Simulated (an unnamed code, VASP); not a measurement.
# Cross-check of CuNi (Cu-Ni stack, (111) layers) between VASP and the unnamed code, part 2 of 2

Wanted: the spread between two codes on one cell, functional and k mesh. The cell is taken from a series of runs on this material, whose earlier steps may have relaxed, scaled, displaced or heated it; both programs get it as it stands.

VASP 6.6.1 and the unnamed code.

So far: The structure; the unnamed code: zone-centre phonons, PBEsol.

## 3. VASP: zone-centre phonons, PBEsol

Level of this step: PBEsol, no spin polarisation; plane waves and PAW (Cu, Ni) (VASP).

The same cell, functional, mesh and smearing now go to VASP, with its own data sets.

Lines of VASP's logs that name or quote its potential files are left out.

The input, INCAR:

```
SYSTEM = CuNi
PREC = Accurate
ENCUT = 600
EDIFF = 1E-08
NELM = 120
ISMEAR = 1
SIGMA = 0.2
LREAL = .FALSE.
ALGO = Normal
GGA = PS
NBANDS = 16
LASPH = .TRUE.
LORBIT = 11
LWAVE = .FALSE.
LCHARG = .FALSE.
ISIF = 2
LDIPOL = .TRUE.
IDIPOL = 3
DIPOL = 0.5 0.5 0.234
LVHAR = .TRUE.
IBRION = 8
GGA_COMPAT = .FALSE.
NELMDL = -8
KPAR = 2
```

The input, POSCAR:

```
CuNi
1.0
    2.4049352855      0.0000000000      0.0000000000
   -1.2024676428      2.0827350517      0.0000000000
    0.0000000000      0.0000000000     27.8645450283
Cu Ni
1 1
Direct
    0.0000000000      0.0000000000      0.1974495691
    0.3333333333      0.6666666667      0.2702512309
```

The input, KPOINTS:

```
Automatic mesh
0
Gamma
8 8 1
0 0 0
```

The projector-augmented-wave data sets are Cu and Ni (PBE family, release 64).

Launch:

```sh
> mpirun -np 2 vasp_std
```

Numbers of over 12 decimals in the logs are rounded to 6 here.

The program printed:

```text
[banner, memory and clock lines left out]
running    2 mpi-ranks, on    1 nodes
 distrk:  each k-point on    1 cores,    2 groups
 distr:  one band on    1 cores,    1 groups

 POSCAR found type information on POSCAR CuNi
 POSCAR found :  2 types and       2 ions
|                                                                             |
|               ----> ADVICE to this user running VASP <----                  |
|                                                                             |
|     You enforced a specific xc type in the INCAR file but a different       |
|     [... a line on the potential file left out ...]
|     I HOPE YOU KNOW WHAT YOU ARE DOING!                                     |
|                                                                             |

 LDA part: xc-table for (Slater+PW92), standard interpolation
 POSCAR, INCAR and KPOINTS ok, starting setup
 FFT: planning ... GRIDC
 FFT: planning ... GRID_SOFT
 FFT: planning ... GRID
 WAVECAR not read
 entering main loop
       N       E                     dE             d eps       ncg     rms          rms(c)
DAV:   1     0.134909502764E+03    0.13491E+03   -0.86873E+03   320   0.124E+03
DAV:   2    -0.576474130468E+01   -0.14067E+03   -0.13378E+03   320   0.268E+02
DAV:   3    -0.109995701234E+02   -0.52348E+01   -0.51564E+01   400   0.713E+01
DAV:   4    -0.111073475787E+02   -0.10778E+00   -0.10749E+00   432   0.118E+01
DAV:   5    -0.111098403659E+02   -0.24928E-02   -0.24927E-02   472   0.126E+00
DAV:   6    -0.111098782321E+02   -0.37866E-04   -0.37866E-04   448   0.151E-01
DAV:   7    -0.111098799412E+02   -0.17091E-05   -0.17090E-05   504   0.233E-02
DAV:   8    -0.111098799737E+02   -0.32514E-07   -0.32647E-07   456   0.328E-03    0.126E+01
DAV:   9    -0.102237307977E+02    0.88615E+00   -0.22945E+01   400   0.150E+02    0.696E+00
DAV:  10    -0.915451943209E+01    0.10692E+01   -0.49781E+00   416   0.611E+01    0.145E+00
DAV:  11    -0.915733727697E+01   -0.28178E-02   -0.44514E-01   496   0.123E+01    0.137E+00
DAV:  12    -0.914916035179E+01    0.81769E-02   -0.13061E-01   416   0.132E+01    0.137E+00
DAV:  13    -0.913315536399E+01    0.16005E-01   -0.74176E-02   392   0.530E+00    0.352E-01
DAV:  14    -0.913107763789E+01    0.20777E-02   -0.49853E-03   448   0.124E+00    0.143E-01
[...]
DAV:  24    -0.913115072829E+01   -0.10090E-04   -0.56451E-07   432   0.557E-03    0.859E-04
DAV:  25    -0.913115662851E+01   -0.59002E-05   -0.33338E-07   416   0.793E-03    0.762E-04
DAV:  26    -0.913115893313E+01   -0.23046E-05   -0.85641E-08   416   0.282E-03    0.198E-04
DAV:  27    -0.913115930187E+01   -0.36874E-06   -0.56098E-09   360   0.995E-04    0.525E-05
DAV:  28    -0.913115958817E+01   -0.28630E-06   -0.59572E-09   336   0.743E-04    0.563E-05
DAV:  29    -0.913115960892E+01   -0.20745E-07   -0.50034E-10   344   0.510E-04    0.122E-05
DAV:  30    -0.913115962439E+01   -0.15478E-07   -0.20500E-10   280   0.262E-04    0.265E-05
DAV:  31    -0.913115963155E+01   -0.71591E-08   -0.14118E-10   304   0.242E-04
   1 F= -.91311596E+01 E0= -.91288078E+01  d E =-.705538E-02
 Linear response reoptimize wavefunctions to high precision
DAV:   1    -0.913115963392E+01   -0.23656E-08   -0.31576E-11   312   0.856E-05
DAV:   2    -0.913115963388E+01    0.34561E-10    0.30829E-12   256   0.439E-05
 Linear response DOF=           4
 Linear response progress:
  Degree of freedom:   1/  4
       N       E                     dE             d eps       ncg     rms          rms(c)
RMM:   1    -0.223956996092E+00   -0.22396E+00   -0.73922E-02  1578   0.502E+00
RMM:   2    -0.230693898853E+00   -0.67369E-02   -0.27265E-02  1458   0.193E+00    0.116E-01
RMM:   3    -0.230539742502E+00    0.15416E-03   -0.94818E-04  1635   0.323E-01    0.756E-02
RMM:   4    -0.230176600337E+00    0.36314E-03   -0.56302E-04  1720   0.187E-01    0.231E-02
RMM:   5    -0.230172078829E+00    0.45215E-05   -0.28215E-05  1574   0.482E-02    0.177E-02
RMM:   6    -0.230164523278E+00    0.75556E-05   -0.30023E-06  1527   0.250E-02    0.934E-03
RMM:   7    -0.230120933725E+00    0.43590E-04   -0.17566E-06  1613   0.154E-02    0.387E-03
RMM:   8    -0.230106428037E+00    0.14506E-04   -0.69970E-07  1665   0.967E-03    0.150E-03
RMM:   9    -0.230100151660E+00    0.62764E-05   -0.30140E-07  1887   0.484E-03    0.487E-04
RMM:  10    -0.230101772341E+00   -0.16207E-05   -0.10712E-08  1827   0.910E-04    0.246E-04
RMM:  11    -0.230104350015E+00   -0.25777E-05   -0.14931E-09  1773   0.441E-04    0.688E-05
RMM:  12    -0.230104986916E+00   -0.63690E-06   -0.83817E-10  1941   0.215E-04    0.387E-05
RMM:  13    -0.230104848644E+00    0.13827E-06    0.11971E-10  1965   0.710E-05    0.197E-05
RMM:  14    -0.230104679773E+00    0.16887E-06    0.18902E-11  2028   0.336E-05    0.320E-06
RMM:  15    -0.230104642378E+00    0.37395E-07   -0.23562E-11  2009   0.138E-05    0.188E-06
RMM:  16    -0.230104650346E+00   -0.79684E-08   -0.15708E-11  1915   0.845E-06    0.603E-07
 first order change of Fermi-energy   0.19481E-02
 force on displaced ion       1 direction 1 :  -0.944   0.000   0.001
 Linear response progress:
  Degree of freedom:   2/  4
       N       E                     dE             d eps       ncg     rms          rms(c)
RMM:   1    -0.429038247729E+00   -0.42904E+00   -0.38467E-01   509   0.188E+01
RMM:   2    -0.319050370497E+00    0.10999E+00   -0.40014E-01   434   0.122E+01    0.180E+00
RMM:   3    -0.980772342582E+00   -0.66172E+00   -0.10411E+00   474   0.135E+01    0.989E+00
RMM:   4    -0.272742312353E+00    0.70803E+00   -0.43012E-01   365   0.812E+00    0.133E+00
RMM:   5    -0.255176045130E+00    0.17566E-01   -0.59034E-02   395   0.425E+00    0.215E-01
RMM:   6    -0.259137415127E+00   -0.39614E-02   -0.15611E-02   421   0.150E+00    0.200E-01
RMM:   7    -0.259931851913E+00   -0.79444E-03   -0.45318E-03   522   0.605E-01    0.130E-01
RMM:   8    -0.260216050073E+00   -0.28420E-03   -0.32470E-04   430   0.290E-01    0.418E-02
RMM:   9    -0.260855215028E+00   -0.63916E-03   -0.15853E-04   470   0.157E-01    0.327E-02
RMM:  10    -0.260873393366E+00   -0.18178E-04   -0.45274E-05   483   0.845E-02    0.143E-02
RMM:  11    -0.260892875241E+00   -0.19482E-04   -0.14140E-05   568   0.312E-02    0.624E-03
RMM:  12    -0.260933301275E+00   -0.40426E-04   -0.85127E-06   498   0.216E-02    0.778E-03
RMM:  13    -0.260984347975E+00   -0.51047E-04   -0.40504E-06   475   0.227E-02    0.177E-03
RMM:  14    -0.260986298768E+00   -0.19508E-05   -0.99739E-06   555   0.121E-02    0.136E-03
[...]
RMM:  24    -0.260981141005E+00    0.66680E-07   -0.34891E-10   516   0.113E-04    0.551E-05
RMM:  25    -0.260981127887E+00    0.13118E-07   -0.74302E-10   472   0.161E-04    0.102E-05
RMM:  26    -0.260981242898E+00   -0.11501E-06   -0.36000E-11   544   0.499E-05    0.785E-06
RMM:  27    -0.260981403744E+00   -0.16085E-06    0.43088E-11   534   0.337E-05    0.336E-06
RMM:  28    -0.260981442457E+00   -0.38712E-07   -0.74296E-11   586   0.180E-05    0.460E-06
RMM:  29    -0.260981489453E+00   -0.46996E-07    0.99061E-12   491   0.207E-05    0.235E-06
RMM:  30    -0.260981502832E+00   -0.13379E-07   -0.46540E-11   564   0.123E-05    0.213E-06
RMM:  31    -0.260981497544E+00    0.52876E-08   -0.35725E-11   504   0.117E-05    0.672E-07
 first order change of Fermi-energy   0.93545E+00
 force on displaced ion       1 direction 3 :  -0.000   0.000  -5.234
 Linear response progress:
  Degree of freedom:   3/  4
       N       E                     dE             d eps       ncg     rms          rms(c)
RMM:   1    -0.173436359737E+00   -0.17344E+00   -0.90547E-02  1777   0.278E+00
RMM:   2    -0.172888591871E+00    0.54777E-03   -0.44693E-03  1520   0.101E+00    0.112E-01
RMM:   3    -0.172485178411E+00    0.40341E-03   -0.98321E-04  1637   0.332E-01    0.707E-02
RMM:   4    -0.172116886309E+00    0.36829E-03   -0.27188E-04  1701   0.133E-01    0.685E-03
RMM:   5    -0.172135617340E+00   -0.18731E-04   -0.84738E-06  1684   0.305E-02    0.964E-03
RMM:   6    -0.172137204349E+00   -0.15870E-05   -0.15444E-06  1545   0.186E-02    0.546E-03
RMM:   7    -0.172138762160E+00   -0.15578E-05   -0.46982E-07  1621   0.942E-03    0.916E-04
RMM:   8    -0.172137967447E+00    0.79471E-06   -0.17783E-07  1792   0.499E-03    0.624E-04
RMM:   9    -0.172136624382E+00    0.13431E-05   -0.45697E-08  1846   0.206E-03    0.216E-04
RMM:  10    -0.172135370198E+00    0.12542E-05   -0.71312E-09  1982   0.618E-04    0.113E-04
RMM:  11    -0.172134427052E+00    0.94315E-06   -0.19572E-10  2028   0.225E-04    0.488E-05
RMM:  12    -0.172134422246E+00    0.48063E-08   -0.25364E-10  1901   0.933E-05    0.118E-05
 first order change of Fermi-energy  -0.10830E-02
 force on displaced ion       2 direction 1 :  -0.921  -0.000   0.000
 Linear response progress:
  Degree of freedom:   4/  4
       N       E                     dE             d eps       ncg     rms          rms(c)
RMM:   1    -0.356590338018E+00   -0.35659E+00   -0.28278E-01   571   0.180E+01
RMM:   2    -0.238227102276E+00    0.11836E+00   -0.17206E-01   433   0.111E+01    0.179E+00
RMM:   3    -0.829321348393E+00   -0.59109E+00   -0.42369E-01   486   0.138E+01    0.959E+00
RMM:   4    -0.202688187143E+00    0.62663E+00   -0.27742E-01   368   0.798E+00    0.115E+00
RMM:   5    -0.203923368796E+00   -0.12352E-02   -0.61542E-02   400   0.380E+00    0.220E-01
RMM:   6    -0.206636768967E+00   -0.27134E-02   -0.19981E-02   473   0.143E+00    0.277E-01
RMM:   7    -0.207031489051E+00   -0.39472E-03   -0.23024E-03   480   0.607E-01    0.129E-01
RMM:   8    -0.207808745959E+00   -0.77726E-03   -0.64970E-04   442   0.373E-01    0.703E-02
RMM:   9    -0.208162219636E+00   -0.35347E-03   -0.14342E-04   532   0.148E-01    0.347E-02
RMM:  10    -0.208198539244E+00   -0.36320E-04   -0.24035E-05   499   0.583E-02    0.176E-02
RMM:  11    -0.208217684985E+00   -0.19146E-04   -0.17426E-05   463   0.483E-02    0.585E-03
RMM:  12    -0.208306001049E+00   -0.88316E-04   -0.16204E-05   525   0.281E-02    0.313E-03
RMM:  13    -0.208320781934E+00   -0.14781E-04   -0.28464E-06   578   0.116E-02    0.152E-03
RMM:  14    -0.208330825333E+00   -0.10043E-04   -0.26052E-06   548   0.621E-03    0.122E-03
[...]
RMM:  21    -0.208316330938E+00    0.31463E-06   -0.11206E-09   592   0.115E-04    0.184E-05
RMM:  22    -0.208316363000E+00   -0.32062E-07   -0.48384E-10   559   0.705E-05    0.339E-05
RMM:  23    -0.208316503027E+00   -0.14003E-06   -0.36754E-11   496   0.525E-05    0.196E-05
RMM:  24    -0.208316710162E+00   -0.20713E-06   -0.14160E-10   554   0.355E-05    0.139E-05
RMM:  25    -0.208316876693E+00   -0.16653E-06   -0.18205E-11   553   0.217E-05    0.744E-06
RMM:  26    -0.208316985083E+00   -0.10839E-06   -0.45571E-11   589   0.148E-05    0.411E-06
RMM:  27    -0.208317024859E+00   -0.39775E-07   -0.42820E-11   574   0.111E-05    0.143E-06
RMM:  28    -0.208317022479E+00    0.23802E-08   -0.45463E-11   526   0.893E-06    0.636E-07
 first order change of Fermi-energy  -0.35864E+00
 force on displaced ion       2 direction 3 :   0.000  -0.000  -6.148
 Linear response finished
```

Parts of OUTCAR (step 3):

```text
ion  position               nearest neighbor table
   1  0.000  0.000  0.197-   2 2.46   2 2.46   2 2.46
   2  0.333  0.667  0.270-   1 2.46   1 2.46   1 2.46

  LATTYP: Found a hexagonal cell.
 ALAT       =     2.4049352855
 C/A-ratio  =    11.5864011794

 Subroutine GETGRP returns: Found  6 space group operations
 (whereof  6 operations were pure point group operations)

The static configuration has the point symmetry C_3v.

 Found     10 irreducible k-points:

   k-points           NKPTS =     10   k-points in BZ     NKDIM =     10   number of bands    NBANDS=     16

   dimension x,y,z NGX =    20 NGY =   20 NGZ =  224
   dimension x,y,z NGXF=    40 NGYF=   40 NGZF=  448

   ENCUT  =  600.0 eV  44.10 Ry    6.64 a.u.   4.80  4.80 55.65*2*pi/ulx,y,z

   NELECT =      21.0000    total number of electrons

 k-points in reciprocal lattice and weights: Automatic mesh
   0.00000000  0.00000000  0.00000000       0.016
   0.12500000  0.00000000  0.00000000       0.094
   0.25000000  0.00000000  0.00000000       0.094
   0.37500000  0.00000000  0.00000000       0.094
   0.50000000  0.00000000  0.00000000       0.047
   0.12500000  0.12500000  0.00000000       0.094
   0.25000000  0.12500000  0.00000000       0.188
   0.37500000  0.12500000  0.00000000       0.188
   0.25000000  0.25000000  0.00000000       0.094
   0.37500000  0.25000000  0.00000000       0.094

 dipolmoment           0.000000      0.000000      0.007967 electrons x Angstroem

 average (electrostatic) potential at core
       1 -73.6856       2 -93.5835

  Total        0.1953091      0.1953091      0.0196957     -0.0000000     -0.0000000     -0.0000000
  in kB        2.2420418      2.2420418      0.2260956     -0.0000000     -0.0000000     -0.0000000
  external PRESSURE =       1.5700598 kB  Pullay stress =       0.0000000 kB

  energy-cutoff  :      600.00
  volume of cell :      139.57
      direct lattice vectors                 reciprocal lattice vectors
     2.404935286  0.000000000  0.000000000     0.415811605  0.240068942  0.000000000
    -1.202467643  2.082735052  0.000000000     0.000000000  0.480137884  0.000000000
     0.000000000  0.000000000 27.864545028     0.000000000  0.000000000  0.035887900

 POSITION                                       TOTAL-FORCE (eV/Angst)
 -----------------------------------------------------------------------------------
      0.00000      0.00000      5.50184         0.000000     -0.000000     -0.014625
     -0.00000      1.38849      7.53043        -0.000000      0.000000      0.014625
 -----------------------------------------------------------------------------------
    total drift:                               -0.000000      0.000000      0.000163

 Eigenvectors and eigenvalues of the dynamical matrix
 ----------------------------------------------------

   1 f  =    6.767702 THz    42.522725 2PiTHz  225.746237 cm-1    27.988954 meV
             X         Y         Z           dx          dy          dz
      0.000000  0.000000  5.501842     0.000000   -0.000000   -0.663594
     -0.000000  1.388490  7.530428    -0.000000    0.000000    0.748093

   2 f  =    2.732376 THz    17.168026 2PiTHz   91.142262 cm-1    11.300195 meV
             X         Y         Z           dx          dy          dz
      0.000000  0.000000  5.501842     0.495916   -0.490174    0.000000
     -0.000000  1.388490  7.530428    -0.509795    0.503891    0.000000

   3 f  =    2.732376 THz    17.168026 2PiTHz   91.142262 cm-1    11.300195 meV
             X         Y         Z           dx          dy          dz
      0.000000  0.000000  5.501842    -0.490174   -0.495916   -0.000000
     -0.000000  1.388490  7.530428     0.503891    0.509795    0.000000

   4 f/i=    0.016585 THz     0.104205 2PiTHz    0.553206 cm-1     0.068589 meV
             X         Y         Z           dx          dy          dz
      0.000000  0.000000  5.501842     0.488267    0.524778    0.000000
     -0.000000  1.388490  7.530428     0.474975    0.510492    0.000000

   5 f/i=    0.016585 THz     0.104205 2PiTHz    0.553206 cm-1     0.068589 meV
             X         Y         Z           dx          dy          dz
      0.000000  0.000000  5.501842    -0.524778    0.488267   -0.000000
     -0.000000  1.388490  7.530428    -0.510492    0.474975    0.000000

   6 f/i=    0.270290 THz     1.698283 2PiTHz    9.015906 cm-1     1.117829 meV
             X         Y         Z           dx          dy          dz
      0.000000  0.000000  5.501842     0.000000   -0.000000   -0.748093
     -0.000000  1.388490  7.530428    -0.000000    0.000000   -0.663594

 ELASTIC MODULI CONTR FROM IONIC RELAXATION (kBar)
 Direction    XX          YY          ZZ          XY          YZ          ZX
 --------------------------------------------------------------------------------
 XX         -67.4058    -39.4488   -126.3067      0.0000     29.7854     -0.0000
 YY         -39.4488    -67.4058   -126.3067      0.0000    -29.7854      0.0000
 ZZ        -126.3067   -126.3067   -298.6000      0.0000     -0.0000      0.0000
 XY           0.0000      0.0000      0.0000    -13.9785      0.0000      4.8726
 YZ          29.7854    -29.7854     -0.0000      0.0000    -63.4666      0.0000
 ZX          -0.0000      0.0000      0.0000      4.8726      0.0000     -1.6985
 --------------------------------------------------------------------------------

 vacuum level on the upper side and lower side of the slab         2.316         2.028
```

This run has no spin polarisation, so a moment on Ni, if there is one, isn't seen. Its electron count is odd, so without a moment it is a metal by construction. Energies printed during the response cycles are not total energies of the cell. The PAW data sets were made with PBE, which is usual practice but a small mismatch for other functionals.

## 4. Comparison

Known differences besides the potentials themselves: the unnamed code cuts the interaction across the vacuum, VASP repeats the sheet with a dipole correction (LDIPOL); VASP's run holds the zone centre alone; the data sets hold 37 valence electrons in the unnamed code (on its PAW soft_1 files) and 21 in VASP; the cutoff is 420 eV in the unnamed code and 600 eV in VASP; the unnamed code makes its cores anew for this functional, VASP keeps those of its PBE data sets. Total energies have different zeros and are not compared.

Both answers:

```
                  quantity  unnamed  VASP  difference
optical mode 1 to 2 (cm⁻¹)    89.1   91.1     -2.23 %
     optical mode 3 (cm⁻¹)   225.8  225.7     +0.03 %
```

Modes are paired by rising frequency, not by their patterns, so a pair may set unlike modes beside each other; they are those without the splitting of longitudinal modes. Where the cell holds vacuum, a pressure given here is an average over it and none of the material.

## 5. Summary of results

```
r.m.s. difference of the optical zone-centre modes, each program's sorted by frequency (zone-centre phonons, PBEsol) : 1.7 cm⁻¹
difference in optical mode 1 to 2 (zone-centre phonons, PBEsol)                                                      : -2.2 %
```

In words: The r.m.s. difference of the optical zone-centre modes, each program's sorted by frequency is 1.7 cm⁻¹ (zone-centre phonons, PBEsol). The data sets hold unlike numbers of valence electrons (37 in the unnamed code and 21 in VASP), so part of the differences may come from the potentials. Among the rows given in per cent, the largest difference of the zone-centre phonons, PBEsol pair is in optical mode 1 to 2, -2.2 %. What causes the difference of the zone-centre phonons, PBEsol pair stays open here. Such differences can come from data sets, numerical settings and the points named under the comparisons, not from the functional's error against experiment.

## Rerun: the dipole correction in a response run

The input of VASP's phonon run in step 3 combines linear response (IBRION = 8) with the dipole correction (LDIPOL). VASP doesn't warn of that, but in this version the combination can spoil the modes that move atoms along the normal.

The rerun leaves the dipole correction out. Changes to INCAR:

```diff
-LDIPOL = .TRUE.
-IDIPOL = 3
-DIPOL = 0.5 0.5 0.234
-LVHAR = .TRUE.
```

Before and after:

| run | LDIPOL |
| --- | --- |
| first run | on |
| rerun | off |
| finite displacements | on |

The modes in cm⁻¹, with imaginary ones negative and each column sorted, so that a row need not be the same vibration throughout:

| no. | first run | rerun | finite displacements | unnamed code, unchanged |
| --- | --- | --- | --- | --- |
| 1 | -9.0 | -0.5 | -0.7 | 0.0 |
| 2 | -0.6 | -0.5 | -0.7 | 0.0 |
| 3 | -0.6 | -0.2 | -0.1 | 0.0 |
| 4 | 91.1 | 91.1 | 90.3 | 89.1 |
| 5 | 91.1 | 91.1 | 90.3 | 89.1 |
| 6 | 225.7 | 225.6 | 225.6 | 225.8 |

Finite displacements (IBRION = 6) are an independent check, and do work with the dipole correction. Row by row, the rerun and that check differ by at most 0.9 cm⁻¹. Differences are taken before rounding. The first run was on 2 MPI ranks of Intel Xeon 6975P-C (Granite Rapids), shared host. The new runs used another build of VASP 6.6.1, on 2 MPI ranks of AMD EPYC (Zen 4) in a virtual machine, shared host.

Row by row, the first run and the rerun differ most at no. 1 (-9.0 against -0.5 cm⁻¹). Row by row, the rerun and the unnamed code differ by at most 2.1 cm⁻¹. The new values replace the first ones. The other numbers above are still those of the first settings.

[Lines on the potential files, build, host, timing and source positions are cut from VASP's logs without a mark.]

[Logs are printed without paths, hosts, clocks, repeated set-up lines and the standing remarks that a program may print on its own settings, such as how far it seeks lower states.]

[Hosts, paths, dates, database ids (printed as entryN), source tags and the programs' standing remarks are cut or masked in the printed files.]

[VASP runs that did not converge can be left out without a line of their own.]
